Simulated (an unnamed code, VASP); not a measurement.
# Cross-check of SiTe2 between VASP and the unnamed code

Aim: how closely do two programs agree when they are given the same cell, functional and k mesh? The cell is taken from a series of runs on this material, whose earlier steps may have relaxed, scaled, displaced or heated it; both programs get it as it stands.

Calculated with the unnamed code; plane waves, with VASP 6.6.1 beside it; PBEsol.

## 1. Starting point

The cell holds 3 atoms: 1 Si and 2 Te. Its edges and angles: a = 3.740 Å, b = 3.824 Å, c = 30.424 Å, α = 90.0°, β = 90.0°, γ = 119.3°. Vacuum lies along c.

Structure file:

```cif
data_structure
_symmetry_space_group_name_H-M 'P 1'
_symmetry_Int_Tables_number 1
_cell_length_a 3.7396
_cell_length_b 3.8241
_cell_length_c 30.4240
_cell_angle_alpha 90.000
_cell_angle_beta 90.000
_cell_angle_gamma 119.272
_cell_volume 379.52
loop_
_atom_site_label
_atom_site_type_symbol
_atom_site_fract_x
_atom_site_fract_y
_atom_site_fract_z
_atom_site_occupancy
Si1 Si 0.00000 0.00000 0.32869 1
Te2 Te 0.33160 0.66321 0.38135 1
Te3 Te 0.66840 0.33679 0.27602 1
```

## 2. The unnamed code: zone-centre phonons, PBEsol

The unnamed code runs on its PAW soft_1 files.

Second derivatives magnify differences that forces hide, and they need a tight electronic threshold.

File input.yaml:

```yaml
crystal:
  lattice:
    - [3.7396058904, 0.0, 0.0]
    - [-1.8698029452, 3.3357515123, 0.0]
    - [0.0, 0.0, 30.424]
  atoms:
    - { symbol: Si, position: [0.0, 0.0, 0.328687878] }
    - { symbol: Te, position: [0.3316025228, 0.6632050456, 0.3813536499] }
    - { symbol: Te, position: [0.6683974772, 0.3367949544, 0.2760221061] }
  periodic: [true, true, false]
kpoints:
  mp_grid: { grid: [15, 15, 1] }
hamiltonian:
  xc: pbesol
  pseudopotentials: { kind: paw, paw: { folder: soft_1 }, xc_functional: pbe }
scf:
  occupations: { method: methfessel_paxton, width: 0.2 }
output:
  eigenvalues: true
phonons:
  method: dfpt
```

The run is started by

```bash
> dft run input.yaml --threads 8 --pin off --max-ram 16384MiB --backend cpu --events-out ev --progress --plain --runs-dir out
```

Numbers of over 12 decimals in the logs are rounded to 6 here.

Output:

```text
Warning: crystal.symmetry: narrowed to the stabiliser of the run's FFT grids — unitary ops 4 → 2. A phonons.method: dfpt run fills in the rows of the dynamical matrix that it does not solve by its symmetry operations, which is exact only for operations that map its FFT grids onto themselves: filled in by any other, the frequencies could depend on the order in which like atoms are typed, or, by more than the grids' own error, on where the crystal sits among the grids' points. Excluded: 2 operations. The run can therefore solve more perturbations, solve them on more k-points, or both, and cost more. [rest of the remark cut]
Engine: dft, aarch64-unknown-linux-gnu
Pseudopotentials: kind: paw
Pseudopotential: Si, paw, valence charge 4, recommended cutoff 420 eV (normal), soft_1/Si.paw
Pseudopotential: Te, paw, valence charge 16, recommended cutoff 420 eV (normal), soft_1/Te.paw
Functional definition: PBEsol
  exchange = pbesol_x
  correlation = pbesol_c
Crystal: 3 atoms, lattice volume = 379.521 Å³
Basis set: ecut = 420 eV, 7433 PW (Γ), exchange–correlation on 54×54×432 points (8 copies of the dense FFT grid, shifted against one another)
Bands: 22, of which v1, the nominal top of the filled ones, is band 18 counted from 1 (17 counted from 0)
Symmetry: 4 space group operations
k-points: 64 of 225 (irreducible under 2 space group operations, time reversal used)
Non-local potential: Si, projectors of the file, l = 0: 2, l = 1: 2, l = 2: 1
Non-local potential: Te, projectors of the file, l = 0: 2, l = 1: 2, l = 2: 2, l = 3: 1
PAW form: soft (Blöchl's): semilocal exchange-correlation on the pseudo side does not see the compensation charge
PAW frozen core: Si, regenerated for the run's functional, and the local potential with it (the file was generated under x = pbe(κ = 0.804, μ = 0.219515), c = pbe(β = 0.066725))
PAW frozen core: Te, regenerated for the run's functional, and the local potential with it (the file was generated under x = pbe(κ = 0.804, μ = 0.219515), c = pbe(β = 0.066725))
PAW one-centre angular grid: Si, 110 points (default); XC on 64 Gauss nodes
PAW one-centre angular grid: Te, 590 points (default); XC on 64 Gauss nodes
Initial density: superposition of atomic densities (neutral atoms: chi_scale 0, normalization atom)
Initial wavefunctions: pseudopotential atomic-orbital guess
Functional: x = pbesol(κ = 0.804, μ = 0.123457), c = pbesol(β = 0.046)
iter 1 solved again at ethr=1.40e-3 eV; its pass at ethr=3.10e-3 eV (dr2=5.03e-1 eV) is discarded
SCF iter   1: F=—  HF=-14424.655975 eV  |F-HF|=—  |Δ(HF+E_count)|=         —  Δρ=9.60e-3  dr2=5.13e-1  ethr=1.40e-3  ⟨swp⟩=1.7  Hψ=14033  notcnv=0
preconditioner: auto → LDOS  [metal: Δε(μ)=0.095 eV  Ē_g=8.484 eV  σ=0.200 eV  W_gap=0.38  n_scr=16 (ndim 8)  ℏωp=7.6 eV  f_vac=0.748  D(μ)=1.39/eV (n_scr^D=6)  β→1.0]
SCF iter   2: F=—  HF=-14424.585401 eV  |F-HF|=—  |Δ(HF+E_count)|=   7.06e-2  S|Δr|=    0.00e0  Δρ=3.52e-3  dr2=1.81e-1  ethr=1.40e-3  ⟨swp⟩=5.0  Hψ=3705  notcnv=0
SCF iter   3: F=—  HF=-14424.555766 eV  |F-HF|=—  |Δ(HF+E_count)|=   2.96e-2  S|Δr|=    0.00e0  Δρ=1.67e-3  dr2=2.61e-2  ethr=5.02e-4  ⟨swp⟩=3.7  Hψ=3966  notcnv=0
SCF iter   4: F=—  HF=-14424.550092 eV  |F-HF|=—  |Δ(HF+E_count)|=   5.67e-3  S|Δr|=    0.00e0  Δρ=2.93e-4  dr2=1.00e-3  ethr=7.25e-5  ⟨swp⟩=3.7  Hψ=3076  notcnv=0
SCF iter   5: F=—  HF=-14424.549930 eV  |F-HF|=—  |Δ(HF+E_count)|=   1.63e-4  S|Δr|=    0.00e0  Δρ=7.17e-5  dr2=3.64e-5  ethr=2.78e-6  ⟨swp⟩=3.9  Hψ=3125  notcnv=0
SCF iter   6: F=—  HF=-14424.549922 eV  |F-HF|=—  |Δ(HF+E_count)|=   7.31e-6  S|Δr|=    0.00e0  Δρ=1.27e-5  dr2=6.18e-7  ethr=1.01e-7  ⟨swp⟩=3.9  Hψ=3587  notcnv=0
SCF iter   7: F=—  HF=-14424.549966 eV  |F-HF|=—  |Δ(HF+E_count)|=   4.32e-5  S|Δr|=    0.00e0  Δρ=3.50e-6  dr2=4.82e-8  ethr=1.72e-9  ⟨swp⟩=3.1  Hψ=2982  notcnv=0
SCF iter   8: F=—  HF=-14424.549966 eV  |F-HF|=—  |Δ(HF+E_count)|=   5.09e-8  S|Δr|=    0.00e0  Δρ=8.83e-7  dr2=3.40e-9  ethr=1.34e-10  ⟨swp⟩=3.0  Hψ=3162  notcnv=0
SCF iter   9: F=—  HF=-14424.549966 eV  |F-HF|=—  |Δ(HF+E_count)|=   1.14e-8  S|Δr|=    0.00e0  Δρ=1.96e-7  dr2=1.15e-10  ethr=9.45e-12  ⟨swp⟩=3.4  Hψ=3324  notcnv=0
SCF iter  10: F=-14424.549966 eV  HF=-14424.549966 eV  |F-HF|=5.38e-10  |Δ(HF+E_count)|=   2.07e-9  S|Δr|=    0.00e0  Δρ=4.82e-8  dr2=8.41e-12  ethr=1.00e-12  ⟨swp⟩=16.5  Hψ=12076  notcnv=0
SCF 1 converged in 10 iterations: F = -14424.549966 eV  dr2 = 8.41e-12
  greatest PAW one-centre occupation: 0.998 electrons in one spin orbital (limit 2), on the Te atom at site 2 (counted from 0), in its partial waves of l = 2
DFPT response loops at Γ: preconditioner auto → none (partly filled bands, converged f_vac=0.752); β = 0.50; Broyden in place of MSR1
SCF converged after 10 iterations
Stability not checked: this state was not tested for a lower state beside it, because cold or Methfessel-Paxton smearing, or corrected tetrahedra, fill the levels in a way that the test cannot read (fill_not_monotonic; see scf.lower_state_search)
Free energy (F): -14424.549966 eV
Harris-Foulkes:  -14424.549966 eV  (|F-HF|=5.38e-10)
Internal energy: -14424.551056 eV  (E = F + TS)
E sigma→0 (E₀):  -14424.550238 eV
Entropy (-TS):   0.001091 eV (0.364 meV/atom)
Fermi energy:    -4.997112 eV
--- Per-component energies (eV) ---
  E_band       = -992.374388
  E_kinetic    = 386.226509
  E_local      = -57524.261261  (includes V_loc(G=0)·N_el)
  E_nonlocal   = 157.825361
  E_hartree    = 28516.456903
  E_xc         = -298.926578
  E_vxc        = -251.550324  (∫ρ·V_xc dr)
  E_paw        = -9684.285317  (= ΣΔE_a)
  E_vpaw       = -793.528565  (= ΣTr[D̂ρ^β])
  E_aug_tail   = 0.000212  (compensation charges beyond the density's cutoff)
  E_ewald      = 24021.631932
  E_core_change = 0.781183  (= ΣΔE_core)
  E_smearing   = 0.001091  (= −TS)
  E_closure    = 0.000000  (closes the sum)
  Σ components = -14424.549966   (vs F -14424.549966, Δ=0.00e0)
--- Band table (eV; the first three rows and the last of 64) ---
  k-point 0: bands = [... 14 lower, -5.6914, -5.4494, -5.1067, -4.8830, -3.6533, -2.0995, -1.6620, -1.5916]
  k-point 1: bands = [... 14 lower, -6.3684, -5.7026, -5.3255, -4.7436, -3.2459, -1.9372 (-1.9372°), -1.6054, -1.5248]
  k-point 2: bands = [... 14 lower, -6.6688, -6.1358, -6.0154, -4.6448, -3.0032, -1.9163, -1.3068, -0.8840]
  k-point 63: bands = [... 14 lower, -8.8385, -7.8959, -6.9099, -5.7644, -3.8511, -1.9078, -0.6040, -0.0581]
  ° read free of the cell's end (the report's vacuum.weakly_bound_levels)
--- Phonons (Γ-DFPT): 9 representative perturbations + reference, on 64 of 225 k-points (Σ response iterations 33) ---
  ASR residual: 3.574e-5 → 0.000e0 eV/Å²; symmetrization residual: 1.168e-5 eV/Å²
  The last average, over the group as it would stand without the narrowing to the FFT grids, took up to 8.979e-7 eV/Å² of the zone centre's force constants
  ASR residual per site (eV/Å²): 3.57e-5 3.04e-5 2.92e-5
  Γ frequencies (cm⁻¹): 0.00 0.00 0.00 76.73 82.69 145.60 195.94 208.98 305.14
  non-analytic LO–TO correction: not included (Born effective charges unavailable; polar crystals: no LO–TO splitting at Γ)
```

The job ended after 62 s (8 threads of Arm Neoverse V2, shared host; peak memory 2.1 GiB).

[end of part 1 of 2]

[Lines on the potential files, build, host, timing and source positions are cut from VASP's logs without a mark.]

[Logs are printed without paths, hosts, clocks, repeated set-up lines and the standing remarks that a program may print on its own settings, such as how far it seeks lower states.]

[Hosts, paths, dates, database ids (printed as entryN), source tags and the programs' standing remarks are cut or masked in the printed files.]

[VASP runs that did not converge can be left out without a line of their own.]
